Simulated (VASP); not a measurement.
Si2Ge:

```xyz
6
Lattice="4.3235 0.0000 0.0000 -2.1617 3.7442 0.0000 0.0000 0.0000 5.2727" Properties=species:S:1:pos:R:3 pbc="T T T"
Si    0.0000    0.0000    2.6364
Si    0.0000    0.0000    0.0000
Si    2.1617    1.2481    1.3182
Si    0.0000    2.4961    3.9545
Ge    2.1617    1.2481    3.9545
Ge    0.0000    2.4961    1.3182
```

The cell was built by a generator and needn't be a form met in nature.

| Property | Result |
| --- | --- |
| Program | VASP 6.6.1 |
| Task | relaxation of cell and atoms |
| Functional | PBE |
| Potentials or basis | VASP PAW PBE potentials, release 64 (Si, Ge_d) |
| Cutoff | 520 eV |
| k mesh | 5 × 5 × 3 |
| Occupations | gaussian, width 0.15 eV |
| Spin | no spin polarisation |

At the start: pressure 14.4 GPa; volume 14.23 Å³/atom.

Q: How do energy, volume and symmetry change on relaxing?

A: Over 6 steps the energy falls by 92.1 meV/atom and the volume is 16.31 Å³/atom (+14.7 %); space group P6_3/mmc (No. 194, to 0.05 Å).

The path:
```csv
step,energy change (eV),largest force (eV/Å),pressure (GPa),volume (Å³)
1,0.0000,0.0000,14.40,85.35
2,-0.5069,0.0000,-3.70,102.14
3,-0.5489,0.0000,0.49,98.07
4,-0.5485,0.0000,-0.45,98.42
5,-0.5529,0.0000,0.83,97.80
6,-0.5528,0.0000,0.40,97.87
```

Final structure:
```
Si Ge
1.0
     4.52087    0.00000    0.00000
    -2.26044    3.91519    0.00000
     0.00000    0.00000    5.52920
Si Ge
4 2
Direct
  0.00000 0.00000 0.50000
  0.00000 0.00000 0.00000
  0.66667 0.33333 0.25000
  0.33333 0.66667 0.75000
  0.66667 0.33333 0.75000
  0.33333 0.66667 0.25000
```

Caveat: the k mesh is coarse (spacing up to 0.40 Å⁻¹), so the values aren't converged.

The PBE cell relaxation behind this (6 atoms in its input) took 36 s of wall time on one MPI rank of Intel Xeon Platinum 8488C (Sapphire Rapids). Launch command: `mpirun -np 1 vasp_std > vasp.out`. The host was shared with other jobs, which can slow a run.

Checking the settings:

There is a warning in the output of the VASP run above:

```
Your highest band is occupied at some k-points! Unless you are
performing a calculation for an insulator or semiconductor, without
unoccupied bands, you have included TOO FEW BANDS!! Please increase
the parameter NBANDS in file INCAR to ensure that the highest band
is unoccupied at all k-points. It is always recommended to include
a few unoccupied bands to accelerate the convergence of
molecular-dynamics runs (even for insulators or semiconductors),
since the presence of unoccupied bands improves wavefunction
prediction and helps to suppress 'band-crossings'.
```

With 26 bands the highest one wasn't always empty. A run without an empty band can't tell whether further states should be occupied, and if they should, its results are off.

The run was repeated with this line in the INCAR, and nothing else changed:

```
NBANDS = 37
```

The warning no longer appears.

|  | first run | second run |
| --- | --- | --- |
| relaxed volume per atom (Å³) | 16.31 | 16.31 |
| relaxed length of the first cell vector (Å) | 4.521 | 4.523 |
| relaxed length of the third cell vector (Å) | 5.529 | 5.525 |

Here the values hardly move, which could only be known by checking.

Both runs used VASP 6.6.1, the later one in a build with local bug fixes. The second took 38 s on one core of an Intel Xeon 6975P-C, on a shared host.
